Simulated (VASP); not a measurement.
# CsEu3 (Fm-3m) in VASP: single point with PBE

Aim: the single point of CsEu3 with PBE.

All numbers are computed with VASP 6.6.1; they aren't measurements. Logs are shortened: lines on timing, memory, paths and dates and some standing lists are left out, and cuts for length are marked.

## 1. The cell of the first run

It takes space group Fm-3m (No. 225, cubic). Conventional cell: a = 9.724 Å, b = 9.724 Å, c = 9.724 Å, α = 90.00°, β = 90.00°, γ = 90.00°. Within 5.5 Å of Eu (site symmetry m-3m) lie 8 Eu at 4.21 Å and 6 Cs at 4.86 Å. Eu (site symmetry -43m) has 10 Eu at 4.21 to 4.86 Å and 4 Cs at 4.21 Å within 5.5 Å. Cs (site symmetry m-3m) has 14 Eu at 4.21 to 4.86 Å within 5.5 Å.

## 2. Single point, PBE, collinear spin, ferromagnetic start

File INCAR:

```
SYSTEM = CsEu3
ALGO = Normal ; EDIFF = 1E-6
ENCUT = 520 ; GGA = PE
ISIF = 2 ; ISMEAR = -1
ISPIN = 2 ; LASPH = .TRUE.
LCHARG = .FALSE. ; LMAXMIX = 6
LORBIT = 11 ; LREAL = .FALSE.
LWAVE = .FALSE. ; MAGMOM = 7 7 7 0
NBANDS = 42 ; NELM = 150
PREC = Accurate ; SIGMA = 0.05
```

File KPOINTS:

```
k-points
0
G
  5 5 5
  0 0 0
```

File POSCAR:

```
CsEu3
1.0
    0.0000000000      4.8620563713      4.8620563713
    4.8620563713      0.0000000000      4.8620563713
    4.8620563713      4.8620563713      0.0000000000
Eu Cs
3 1
Direct
    0.5000000000      0.5000000000      0.5000000000
    0.7500000000      0.7500000000      0.7500000000
    0.2500000000      0.2500000000      0.2500000000
    0.0000000000      0.0000000000      0.0000000000
```

Potentials or basis: VASP PAW PBE potentials, release 64 (Eu, Cs_sv).

Started as:

```bash
$ cat potpaw_PBE.64/Eu/POTCAR potpaw_PBE.64/Cs_sv/POTCAR > POTCAR
$ mpirun -np 1 vasp_std > vasp.out
```

OUTCAR:

```text
SYSTEM = CsEu3
   EDIFF = 1E-6
   ENCUT = 520
   GGA = PE
   ISIF = 2
   ISMEAR = -1
   ISPIN = 2
   LASPH = .TRUE.
   LORBIT = 11
   LREAL = .FALSE.
   NELM = 150
   PREC = Accurate

 ion  position               nearest neighbor table
   1  0.500  0.500  0.500-
   2  0.750  0.750  0.750-
   3  0.250  0.250  0.250-
   4  0.000  0.000  0.000-

  LATTYP: Found a face centered cubic cell.
 ALAT       =     9.7241127426

  Lattice vectors:

 A1 = (   0.0000000000,   4.8620563713,   4.8620563713)
 A2 = (   4.8620563713,   0.0000000000,   4.8620563713)
 A3 = (   4.8620563713,   4.8620563713,   0.0000000000)

Analysis of symmetry for initial positions (statically):
=====================================================================
 Subroutine PRICEL returns:
 Original cell was already a primitive cell.

 Routine SETGRP: Setting up the symmetry group for a
 face centered cubic supercell.

 Subroutine GETGRP returns: Found 48 space group operations
 (whereof 48 operations were pure point group operations)
 out of a pool of 48 trial point group operations.

The static configuration has the point symmetry O_h .

Analysis of symmetry for dynamics (positions and initial velocities):
=====================================================================
 Subroutine PRICEL returns:
 Original cell was already a primitive cell.

 Routine SETGRP: Setting up the symmetry group for a
 face centered cubic supercell.

 Subroutine GETGRP returns: Found 48 space group operations
 (whereof 48 operations were pure point group operations)
 out of a pool of 48 trial point group operations.

The dynamic configuration has the point symmetry O_h .

Analysis of structural, dynamic, and magnetic symmetry:
=====================================================================
 Subroutine PRICEL returns:
 Original cell was already a primitive cell.

 Routine SETGRP: Setting up the symmetry group for a
 face centered cubic supercell.

 Subroutine GETGRP returns: Found 48 space group operations
 (whereof 48 operations were pure point group operations)
 out of a pool of 48 trial point group operations.

The overall configuration has the point symmetry O_h .

 Subroutine INISYM returns: Found 48 space group operations
 (whereof 48 operations are pure point group operations),
 and found     1 'primitive' translations

----------------------------------------------------------------------------------------

                                     Primitive cell

  volume of cell :     229.8741

  direct lattice vectors                    reciprocal lattice vectors
     0.000000000  4.862056371  4.862056371    -0.102837146  0.102837146  0.102837146
     4.862056371  0.000000000  4.862056371     0.102837146 -0.102837146  0.102837146
     4.862056371  4.862056371  0.000000000     0.102837146  0.102837146 -0.102837146

  length of vectors
     6.875986061  6.875986061  6.875986061     0.178119161  0.178119161  0.178119161

  position of ions in fractional coordinates (direct lattice)
     0.500000000  0.500000000  0.500000000
     0.750000000  0.750000000  0.750000000
     0.250000000  0.250000000  0.250000000
     0.000000000  0.000000000  0.000000000

  ion indices of the primitive-cell ions
   primitive index   ion index
                 1           1
                 2           2
                 3           3
                 4           4

----------------------------------------------------------------------------------------

 KPOINTS: k-points

Automatic generation of k-mesh.
 Grid dimensions read from file:
 generate k-points for:    5    5    5

 Generating k-lattice:

  Cartesian coordinates                     Fractional coordinates (reciprocal lattice)
    -0.020567429  0.020567429  0.020567429     0.200000000  0.000000000  0.000000000
     0.020567429 -0.020567429  0.020567429     0.000000000  0.200000000  0.000000000
     0.020567429  0.020567429 -0.020567429     0.000000000  0.000000000  0.200000000

  Length of vectors
     0.035623832  0.035623832  0.035623832

  Shift w.r.t. Gamma in fractional coordinates (k-lattice)
     0.000000000  0.000000000  0.000000000

 Subroutine IBZKPT returns following result:
 ===========================================

 Found     10 irreducible k-points:

 Following reciprocal coordinates:
            Coordinates               Weight
  0.000000  0.000000  0.000000      1.000000
  0.200000  0.000000  0.000000      8.000000
  0.400000  0.000000  0.000000      8.000000
  0.200000  0.200000  0.000000      6.000000
  0.400000  0.200000  0.000000     24.000000
 -0.400000  0.200000  0.000000     24.000000
 -0.200000  0.200000  0.000000     12.000000
  0.400000  0.400000  0.000000      6.000000
 -0.400000  0.400000  0.000000     12.000000
 -0.400000  0.400000  0.200000     24.000000
   k-points           NKPTS =     10   k-points in BZ     NKDIM =     10   number of bands    NBANDS=     42
   number of dos      NEDOS =    301   number of ions     NIONS =      4
   total plane-waves  NPLWV = 157464
   dimension x,y,z NGX =    54 NGY =   54 NGZ =   54
   dimension x,y,z NGXF=   108 NGYF=  108 NGZF=  108
   ions per type =               3   1
   NGX,Y,Z   is equivalent  to a cutoff of  13.06, 13.06, 13.06 a.u.
   NGXF,Y,Z  is equivalent  to a cutoff of  26.11, 26.11, 26.11 a.u.
 SYSTEM =  CsEu3
   PREC   = accura    normal or accurate (medium, high low for compatibility)
   ISTART =      0    job   : 0-new  1-cont  2-samecut
   ICHARG =      2    charge: 1-file 2-atom 10-const
   ISPIN  =      2    spin polarized calculation?
   LNONCOLLINEAR =      F non collinear calculations
   LSORBIT =      F    spin-orbit coupling
   LASPH  =      T    aspherical Exc in radial PAW
   ENCUT  =  520.0 eV  38.22 Ry    6.18 a.u.  12.78 12.78 12.78*2*pi/ulx,y,z
   NELM   =    150;   NELMIN=  2; NELMDL= -5     # of ELM steps
   EDIFF  = 0.1E-05   stopping-criterion for ELM
   LREAL  =      F    real-space projection
   EDIFFG = 0.1E-04   stopping-criterion for IOM
   NSW    =      0    number of steps for IOM
   IBRION =     -1    ionic relax: 0-MD 1-quasi-New 2-CG
   NFREE  =      0    steps in history (QN), initial steepest desc. (CG)
   ISIF   =      2    stress and relaxation
   ISYM   =      2    0-nonsym 1-usesym 2-fastsym
   POTIM  = 0.5000    time-step for ionic-motion
   TEBEG  =    0.0;   TEEND  =   0.0 temperature during run
   PSTRESS=    0.0 pullay stress
   NELECT =      60.0000    total number of electrons
   NUPDOWN=      -1.0000    fix difference up-down
   EMIN   =  10.00;   EMAX   =-10.00  energy-range for DOS
   EFERMI =   0.00;   METHOD = LEGACY
   ISMEAR =    -1;   SIGMA  =   0.05  broadening in eV -4-tet -1-fermi 0-gaus
   EFERMI_NEDOS =   21; number of points for ismear=-14 and -15
   IALGO  =     38    algorithm
   IMIX   =      4    mixing-type and parameters
     AMIX     =   0.40;   BMIX     =  1.00
     AMIX_MAG =   1.60;   BMIX_MAG =  1.00
  volume/ion in A,a.u.               =      57.47       387.82
  Fermi-wavevector in a.u.,A,eV,Ry     =   1.046233  1.977095 14.892997  1.094604
  Thomas-Fermi vector in A             =   2.181063
   LORBIT       =     11    0 simple, 1 ext, 2 COOP (PROOUT), +10 PAW based schemes
   GGA     = PE    functional components
   LHFCALC =     F    Hartree Fock is set to
   AEXX    =    0.0000 exact exchange contribution
   IVDW    =     0    specifies the selected vdW correction
   LEPSILON=     F    determine dielectric tensor
   LRPA    =     F    only Hartree local field effects (RPA)
 spin polarized calculation
  energy-cutoff  :      520.00
  volume of cell :      229.87
 maximum number of plane-waves:      6212
 NGX is ok and might be reduce to    54
   NGX = 25   NGY = 25   NGZ = 25

 number of electron      60.0000006 magnetization      22.6395976

 Free energy of the ion-electron system (eV)
  ---------------------------------------------------
  ext. energy  EPLUGINS =         0.00000000
  ---------------------------------------------------
  free energy    TOTEN  =       -34.00312014 eV

  energy without entropy =      -33.96415390  energy(sigma->0) =      -33.98363702

 E-fermi :   1.4306     XC(G=0):  -7.6104

 val. band max:        1.4237143702   @ k =   0.4000   0.2000   0.0000
 cond. band min:       1.4527911052   @ k =   0.2000   0.0000   0.0000
 fundamental gap:      0.0290767349
 Fermi energy:         1.4305994140

 spin component 1

 k-point     1 :       0.0000    0.0000    0.0000
  band No.  band energies     occupation
      1     -40.5519      1.00000
      2     -40.5503      1.00000
      3     -40.4672      1.00000
      4     -21.3572      1.00000
      5     -19.3798      1.00000
      6     -19.3798      1.00000
[... 439 lines left out ...]
     41       1.0307      0.99966
     42       1.6327      0.01726
 Fermi energy:         1.4305994140

 spin component 2

 k-point     1 :       0.0000    0.0000    0.0000
  band No.  band energies     occupation
      1     -37.3621      1.00000
      2     -37.3598      1.00000
      3     -37.2845      1.00000
      4     -21.3262      1.00000
      5     -17.0501      1.00000
      6     -17.0501      1.00000
[... 439 lines left out ...]
     41       5.7218      0.00000
     42       5.7646      0.00000

------------------------ aborting loop because EDIFF is reached ----------------------------------------

  FORCE on cell =-STRESS in cart. coord.  units (eV):
  Direction    XX          YY          ZZ          XY          YZ          ZX
  --------------------------------------------------------------------------------------
  -------------------------------------------------------------------------------------
  Total       -1.0337591     -1.0337591     -1.0337591      0.0000000      0.0000000     -0.0000000
  in kB       -7.2050989     -7.2050989     -7.2050989      0.0000000      0.0000000     -0.0000000
  external PRESSURE =      -7.2050989 kB  Pullay stress =       0.0000000 kB

 VOLUME and BASIS-vectors are now :
 -----------------------------------------------------------------------------
  energy-cutoff  :      520.00
  volume of cell :      229.87
      direct lattice vectors                 reciprocal lattice vectors
     0.000000000  4.862056371  4.862056371    -0.102837146  0.102837146  0.102837146
     4.862056371  0.000000000  4.862056371     0.102837146 -0.102837146  0.102837146
     4.862056371  4.862056371  0.000000000     0.102837146  0.102837146 -0.102837146

 POSITION                                       TOTAL-FORCE (eV/Angst)
 -----------------------------------------------------------------------------------
      4.86206      4.86206      4.86206        -0.000000     -0.000000     -0.000000
      7.29308      7.29308      7.29308         0.000000      0.000000      0.000000
      2.43103      2.43103      2.43103        -0.000000     -0.000000     -0.000000
      0.00000      0.00000      0.00000        -0.000000     -0.000000     -0.000000
 -----------------------------------------------------------------------------------
    total drift:                                0.000000      0.000000     -0.000000

  FREE ENERGIE OF THE ION-ELECTRON SYSTEM (eV)
  ---------------------------------------------------
  free  energy   TOTEN  =       -34.0031201410 eV

  energy  without entropy=      -33.9641539049  energy(sigma->0) =      -33.98363702

 total charge

# of ion       s       p       d       f       tot
--------------------------------------------------
    1        2.081   5.725   0.190   6.729  14.726
    2        2.085   5.721   0.181   6.752  14.738
    3        2.085   5.721   0.181   6.752  14.738
    4        1.854   4.645   0.064   0.000   6.563
--------------------------------------------------
tot          8.105  21.812   0.615  20.233  50.764

 magnetization (x)

# of ion       s       p       d       f       tot
--------------------------------------------------
    1       -0.003  -0.103   0.124   6.729   6.747
    2       -0.003  -0.101   0.116   6.751   6.763
    3       -0.003  -0.101   0.116   6.751   6.763
    4        0.012   0.009   0.015   0.000   0.036
--------------------------------------------------
tot          0.003  -0.295   0.370  20.230  20.308
```

Wall time 41 min (1 thread of Oxide Virtual Turin-like, shared host); peak memory 0.56 GiB.

Results:

- Free energy: -34.0031 eV
- Pressure: -0.7 GPa
- Net moment: 22.64 μB per cell
- Site moments: Eu +6.75, +6.76 (equal values listed once); Cs +0.04 μB
- Valence electrons inside the program's atomic spheres: Eu 14.73, 14.74 (equal values listed once); Cs 6.56

Levels at points of the mesh, in eV from the Fermi level:
Spin up:
```tsv
k point	band 39	band 40	band 41	band 42
(0.00, 0.00, 0.00)	-0.40	-0.40	0.12	0.12
```
Spin down:
```csv
k point,band 15,band 16,band 17,band 18,band 19,band 20,band 21,band 22
"(0.00, 0.00, 0.00)",-9.65,-9.65,-2.93,0.20,0.20,0.79,0.79,0.79
```

Caveat: the highest band isn't always empty, so the run may have too few bands; spin-orbit coupling is left out, which moves the levels of the heavy elements; semilocal functionals describe open f shells poorly, which spoils levels, moments and volumes.

A second look at the settings:

The output of the VASP run above holds a warning:

```
Your highest band is occupied at some k-points! Unless you are
performing a calculation for an insulator or semiconductor, without
unoccupied bands, you have included TOO FEW BANDS!! Please increase
the parameter NBANDS in file INCAR to ensure that the highest band
is unoccupied at all k-points. It is always recommended to include
a few unoccupied bands to accelerate the convergence of
molecular-dynamics runs (even for insulators or semiconductors),
since the presence of unoccupied bands improves wavefunction
prediction and helps to suppress 'band-crossings'.
```

With 42 bands the highest one wasn't always empty. A run without an empty band can't tell whether further states should be occupied, and if they should, its results are off.

The run was repeated with this line in the INCAR, all else as before:

```
NBANDS = 59
```

The warning no longer appears.

|  | first run | second run |
| --- | --- | --- |
| energy per atom, σ → 0 (eV) | -8.4959 | -8.4955 |
| pressure (GPa) | -0.72 | -0.72 |
| size of the cell's net moment (μB) | 22.64 | 22.70 |

With the change the net moment rises by 0.06 μB. As far as this setting goes, the second run's values are the better ones. The other settings and the input cell are as before, and weren't tested.

Both runs used VASP 6.6.1, the later one in a build with local bug fixes that don't change this comparison. The second took 8.1 min on one core of an Intel Xeon 6975P-C, on a shared host.
